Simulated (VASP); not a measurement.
The system is Te.

```xyz
8
Lattice="6.1331 0.0000 0.0000 0.0000 6.1331 0.0000 0.0000 0.0000 6.1331" Properties=species:S:1:pos:R:3 pbc="T T T"
Te    0.0000    0.0000    0.0000
Te    3.0665    3.0665    3.0665
Te    1.5333    0.0000    3.0665
Te    4.5998    0.0000    3.0665
Te    3.0665    1.5333    0.0000
Te    3.0665    4.5998    0.0000
Te    0.0000    3.0665    1.5333
Te    0.0000    3.0665    4.5998
```

* Program: VASP 6.6.1
* Task: relaxation of cell and atoms
* Functional: revPBE
* Potentials or basis: VASP PAW PBE potentials, release 64 (Te)
* Cutoff: 600 eV
* k mesh: 4 × 4 × 4
* Occupations: fermi-dirac, width 0.1 eV
* Spin: no spin polarisation

At the start: pressure 1.6 GPa; volume 28.84 Å³/atom.

Task: How do energy, volume and symmetry change on relaxing?

Result: Over 3 steps the energy falls by 4.3 meV/atom and the volume is 29.74 Å³/atom (+3.1 %); space group Pm-3n (No. 223, to 0.1 Å) before and after.

The path:
```tsv
step	energy change (eV)	largest force (eV/Å)	pressure (GPa)	volume (Å³)
1	0.0000	0.0000	1.55	230.69
2	-0.0313	0.0000	-0.41	240.16
3	-0.0341	0.0000	0.01	237.96
```

Final structure:
```
Te
1.0
     6.19678    0.00000    0.00000
     0.00000    6.19678    0.00000
     0.00000    0.00000    6.19678
Te
8
Direct
  0.00000 0.00000 0.00000
  0.50000 0.50000 0.50000
  0.25000 0.00000 0.50000
  0.75000 0.00000 0.50000
  0.50000 0.25000 0.00000
  0.50000 0.75000 0.00000
  0.00000 0.50000 0.25000
  0.00000 0.50000 0.75000
```

Caveat: the highest band isn't always empty, so the run may have too few bands; the PAW data sets were made with another functional, which shifts forces and pressure a little.

Time and hardware: the revPBE cell relaxation behind this (8 atoms in its input) took 3.2 min of wall time on one MPI rank of Intel Xeon Platinum 8488C (Sapphire Rapids). Launch command: `mpirun -np 1 vasp_std > vasp.out`. The host was shared, so the time is rough.

A second look at the settings:

There is a warning in the output of the VASP run above:

```
Your highest band is occupied at some k-points! Unless you are
performing a calculation for an insulator or semiconductor, without
unoccupied bands, you have included TOO FEW BANDS!! Please increase
the parameter NBANDS in file INCAR to ensure that the highest band
is unoccupied at all k-points. It is always recommended to include
a few unoccupied bands to accelerate the convergence of
molecular-dynamics runs (even for insulators or semiconductors),
since the presence of unoccupied bands improves wavefunction
prediction and helps to suppress 'band-crossings'.
```

With 29 bands the highest one wasn't always empty. A run without an empty band can't tell whether further states should be occupied, and if they should, its results are off.

So the calculation was run again with this line in the INCAR, and nothing else changed:

```
NBANDS = 41
```

The warning no longer appears.

|  | first run | second run |
| --- | --- | --- |
| energy per atom, σ → 0 (eV) | -2.3211 | -2.3248 |
| relaxed volume per atom (Å³) | 29.74 | 29.71 |
| relaxed length of the first cell vector (Å) | 6.197 | 6.194 |

With the change the energy per atom falls by 0.0037 eV. As far as this setting goes, the second run's values are the better ones. The other settings and the input cell are as before, and weren't tested.

Both runs used VASP 6.6.1, the later one in a build with local bug fixes that don't change this comparison. The second took 210 s on one core of an Intel Xeon 6975P-C, on a shared host.
